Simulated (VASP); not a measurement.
# Gd3Y (Pm-3m) in VASP: single point with PBEsol

Aim: the single point of Gd3Y with PBEsol.

Program: VASP 6.6.1. These are calculated values, not measurements. Logs are shortened: lines on timing, memory, paths and dates and some standing lists are left out, and cuts for length are marked.

**1. The cell of the first run**

The structure is cubic, space group Pm-3m (No. 221). The conventional cell has a = 5.347 Å, b = 5.347 Å, c = 5.347 Å, α = 90.00°, β = 90.00°, γ = 90.00°. Y (site symmetry m-3m) has 12 Gd at 3.78 Å within 5.0 Å. Within 5.0 Å of Gd (site symmetry 4/mmm) lie 4 Y at 3.78 Å and 8 Gd at 3.78 Å.

**2. Single point, PBEsol, collinear spin, ferromagnetic start**

File INCAR:

```
ALGO = Normal
EDIFF = 1E-6
ENCUT = 520
GGA = PS
ISIF = 2
ISMEAR = -1
ISPIN = 2
LASPH = True
LCHARG = True
LELF = True
LMAXMIX = 6
LORBIT = 11
LREAL = False
LVHAR = True
LWAVE = False
MAGMOM = 0 4.9 4.9 4.9
NBANDS = 44
NELM = 150
PREC = Accurate
SIGMA = 0.05
```

File KPOINTS:

```
k-points
0
Gamma
  5 5 5
```

File POSCAR:

```
Gd3Y
1.0
    5.3471531904      0.0000000000      0.0000000000
    0.0000000000      5.3471531904      0.0000000000
    0.0000000000      0.0000000000      5.3471531904
Y Gd
1 3
Direct
    0.0000000000      0.0000000000      0.0000000000
    0.0000000000      0.5000000000      0.5000000000
    0.5000000000      0.0000000000      0.5000000000
    0.5000000000      0.5000000000      0.0000000000
```

Potentials or basis: VASP PAW PBE potentials, release 64 (Y_sv, Gd).

Command:

```console
$ cat potpaw_PBE.64/Y_sv/POTCAR potpaw_PBE.64/Gd/POTCAR > POTCAR
$ mpirun -np 1 vasp_std > vasp.out
```

OUTCAR:

```text
EDIFF = 1E-6
   ENCUT = 520
   GGA = PS
   ISIF = 2
   ISMEAR = -1
   ISPIN = 2
   LASPH = True
   LORBIT = 11
   LREAL = False
   NELM = 150
   PREC = Accurate

 ion  position               nearest neighbor table
   1  0.000  0.000  0.000-   2 3.78   3 3.78   4 3.78   2 3.78   3 3.78   2 3.78   4 3.78   2 3.78
                             3 3.78   4 3.78   3 3.78   4 3.78
   2  0.000  0.500  0.500-   1 3.78   1 3.78   1 3.78   1 3.78
   3  0.500  0.000  0.500-   1 3.78   1 3.78   1 3.78   1 3.78
   4  0.500  0.500  0.000-   1 3.78   1 3.78   1 3.78   1 3.78

  LATTYP: Found a simple cubic cell.
 ALAT       =     5.3471531904

  Lattice vectors:

 A1 = (   5.3471531904,   0.0000000000,   0.0000000000)
 A2 = (   0.0000000000,   5.3471531904,   0.0000000000)
 A3 = (   0.0000000000,   0.0000000000,   5.3471531904)

Analysis of symmetry for initial positions (statically):
=====================================================================
 Subroutine PRICEL returns:
 Original cell was already a primitive cell.

 Routine SETGRP: Setting up the symmetry group for a
 simple cubic supercell.

 Subroutine GETGRP returns: Found 48 space group operations
 (whereof 48 operations were pure point group operations)
 out of a pool of 48 trial point group operations.

The static configuration has the point symmetry O_h .

Analysis of symmetry for dynamics (positions and initial velocities):
=====================================================================
 Subroutine PRICEL returns:
 Original cell was already a primitive cell.

 Routine SETGRP: Setting up the symmetry group for a
 simple cubic supercell.

 Subroutine GETGRP returns: Found 48 space group operations
 (whereof 48 operations were pure point group operations)
 out of a pool of 48 trial point group operations.

The dynamic configuration has the point symmetry O_h .

Analysis of structural, dynamic, and magnetic symmetry:
=====================================================================
 Subroutine PRICEL returns:
 Original cell was already a primitive cell.

 Routine SETGRP: Setting up the symmetry group for a
 simple cubic supercell.

 Subroutine GETGRP returns: Found 48 space group operations
 (whereof 48 operations were pure point group operations)
 out of a pool of 48 trial point group operations.

The overall configuration has the point symmetry O_h .

 Subroutine INISYM returns: Found 48 space group operations
 (whereof 48 operations are pure point group operations),
[... 112 lines left out ...]
   AEXX    =    0.0000 exact exchange contribution
   IVDW    =     0    specifies the selected vdW correction
   LEPSILON=     F    determine dielectric tensor
   LRPA    =     F    only Hartree local field effects (RPA)
 spin polarized calculation
  energy-cutoff  :      520.00
  volume of cell :      152.89
 maximum number of plane-waves:      4130
 NGX is ok and might be reduce to    40
   NGX = 19   NGY = 19   NGZ = 19

 number of electron      64.9999948 magnetization      22.4451593

 Free energy of the ion-electron system (eV)
  ---------------------------------------------------
  ext. energy  EPLUGINS =         0.00000000
  ---------------------------------------------------
  free energy    TOTEN  =       -42.22338749 eV

  energy without entropy =      -42.13763935  energy(sigma->0) =      -42.18051342

 E-fermi :   2.2460     XC(G=0):  -9.3530

 val. band max:        2.2388717575   @ k =   0.4000   0.2000   0.0000
 cond. band min:       2.2553489020   @ k =   0.4000   0.4000   0.0000
 fundamental gap:      0.0164771446
 Fermi energy:         2.2460421001

 spin component 1

 k-point     1 :       0.0000    0.0000    0.0000
  band No.  band energies     occupation
      1     -43.1629      1.00000
      2     -43.1304      1.00000
      3     -43.1304      1.00000
      4     -40.8110      1.00000
      5     -20.8514      1.00000
      6     -20.8514      1.00000
[... 459 lines left out ...]
     43       2.3931      0.05014
     44       2.3949      0.04849
 Fermi energy:         2.2460421001

 spin component 2

 k-point     1 :       0.0000    0.0000    0.0000
  band No.  band energies     occupation
      1     -40.7986      1.00000
      2     -39.9907      1.00000
      3     -39.9496      1.00000
      4     -39.9496      1.00000
      5     -20.7762      1.00000
      6     -20.7762      1.00000
[... 459 lines left out ...]
     43       3.1078      0.00000
     44       3.1879      0.00000

------------------------ aborting loop because EDIFF is reached ----------------------------------------

  FORCE on cell =-STRESS in cart. coord.  units (eV):
  Direction    XX          YY          ZZ          XY          YZ          ZX
  --------------------------------------------------------------------------------------
  -------------------------------------------------------------------------------------
  Total       -5.4678578     -5.4678578     -5.4678578     -0.0000000      0.0000000     -0.0000000
  in kB      -57.3006988    -57.3006988    -57.3006988     -0.0000000      0.0000000     -0.0000000
  external PRESSURE =     -57.3006988 kB  Pullay stress =       0.0000000 kB

 VOLUME and BASIS-vectors are now :
 -----------------------------------------------------------------------------
  energy-cutoff  :      520.00
  volume of cell :      152.89
      direct lattice vectors                 reciprocal lattice vectors
     5.347153190  0.000000000  0.000000000     0.187015401  0.000000000  0.000000000
     0.000000000  5.347153190  0.000000000     0.000000000  0.187015401  0.000000000
     0.000000000  0.000000000  5.347153190     0.000000000  0.000000000  0.187015401

 POSITION                                       TOTAL-FORCE (eV/Angst)
 -----------------------------------------------------------------------------------
      0.00000      0.00000      0.00000         0.000000      0.000000      0.000000
      0.00000      2.67358      2.67358         0.000000      0.000000      0.000000
      2.67358      0.00000      2.67358         0.000000      0.000000      0.000000
      2.67358      2.67358      0.00000         0.000000      0.000000      0.000000
 -----------------------------------------------------------------------------------
    total drift:                                0.000000     -0.000000     -0.000000

  FREE ENERGIE OF THE ION-ELECTRON SYSTEM (eV)
  ---------------------------------------------------
  free  energy   TOTEN  =       -42.2233874934 eV

  energy  without entropy=      -42.1376393475  energy(sigma->0) =      -42.18051342

 total charge

# of ion       s       p       d       f       tot
--------------------------------------------------
    1        2.273   6.161   0.829   0.004   9.267
    2        2.063   5.550   0.500   7.023  15.135
    3        2.063   5.550   0.500   7.023  15.135
    4        2.063   5.550   0.500   7.023  15.135
--------------------------------------------------
tot          8.463  22.810   2.328  21.072  54.673

 magnetization (x)

# of ion       s       p       d       f       tot
--------------------------------------------------
    1       -0.017   0.057   0.015   0.002   0.058
    2        0.003  -0.056   0.172   6.780   6.899
    3        0.003  -0.056   0.172   6.780   6.899
    4        0.003  -0.056   0.172   6.780   6.899
--------------------------------------------------
tot         -0.008  -0.110   0.531  20.342  20.755
```

OSZICAR:

```text
N       E                     dE             d eps       ncg     rms          rms(c)
DAV:   1     0.694733250228E+03    0.69473E+03   -0.20226E+04  2368   0.679E+03
DAV:   2     0.210070533087E+03   -0.48466E+03   -0.42755E+03  2720   0.786E+02
DAV:   3     0.903914157953E+01   -0.20103E+03   -0.19486E+03  2852   0.349E+02
[... 51 lines left out ...]
DAV:  55    -0.422233798044E+02   -0.51105E-05   -0.44794E-05  2652   0.914E-02    0.234E-01
DAV:  56    -0.422233822728E+02   -0.24683E-05   -0.24957E-05  2076   0.332E-02    0.178E-01
DAV:  57    -0.422233847263E+02   -0.24536E-05   -0.16793E-05  1492   0.194E-02    0.126E-01
DAV:  58    -0.422233857321E+02   -0.10058E-05   -0.12479E-05  1484   0.232E-02    0.650E-02
DAV:  59    -0.422233868429E+02   -0.11108E-05   -0.85777E-06  1084   0.200E-02    0.376E-02
DAV:  60    -0.422233874934E+02   -0.65050E-06   -0.68121E-06  1112   0.116E-02
   1 F= -.42223387E+02 E0= -.42180513E+02  d E =-.857481E-01  mag=    22.4417
```

stdout:

```text
POSCAR found type information on POSCAR Y Gd
 POSCAR found :  2 types and       4 ions
 scaLAPACK will be used
 -----------------------------------------------------------------------------
[... 28 lines left out ...]
|     a few unoccupied bands to accelerate the convergence of                 |
|     molecular-dynamics runs (even for insulators or semiconductors),        |
|     since the presence of unoccupied bands improves wavefunction            |
|     prediction and helps to suppress 'band-crossings'.                      |
|                                                                             |
 -----------------------------------------------------------------------------
```

It took 12 min on 1 thread of AMD EPYC 7R43 (Zen 3), shared host; peak memory 0.36 GiB.

Results:

- Free energy: -42.2234 eV
- Pressure: -5.7 GPa
- Net moment: 22.45 μB per cell
- Site moments: Y +0.06; Gd +6.90 μB
- Valence electrons inside the program's atomic spheres: Y 9.27; Gd 15.13

Caveat: the highest band isn't always empty, so the run may have too few bands; the cell stands under tension; the PAW data sets were made with another functional, which shifts forces and pressure a little; spin-orbit coupling is left out, which moves the levels of the heavy elements; semilocal functionals describe open f shells poorly, which spoils levels, moments and volumes. The state reached can hang on the start; a lower one may exist.

Checking the settings:

There is a warning in the output of the VASP run above:

```
Your highest band is occupied at some k-points! Unless you are
performing a calculation for an insulator or semiconductor, without
unoccupied bands, you have included TOO FEW BANDS!! Please increase
the parameter NBANDS in file INCAR to ensure that the highest band
is unoccupied at all k-points. It is always recommended to include
a few unoccupied bands to accelerate the convergence of
molecular-dynamics runs (even for insulators or semiconductors),
since the presence of unoccupied bands improves wavefunction
prediction and helps to suppress 'band-crossings'.
```

With 44 bands the highest one wasn't always empty. A run without an empty band can't tell whether further states should be occupied, and if they should, its results are off.

So the calculation was run again with this line in the INCAR, and nothing else changed:

```
NBANDS = 62
```

The warning no longer appears.

|  | first run | second run |
| --- | --- | --- |
| energy per atom, σ → 0 (eV) | -10.5451 | -10.5453 |
| size of the cell's net moment (μB) | 22.45 | 22.82 |

With the change the net moment rises by 0.37 μB. As far as this setting goes, the second run's values are the better ones. The other settings and the input cell are as before, and weren't tested.

Both runs used VASP 6.6.1, the later one in a build with local bug fixes that don't change this comparison. The second took 6.0 min on one core of an Intel Xeon 6975P-C, on a shared host.
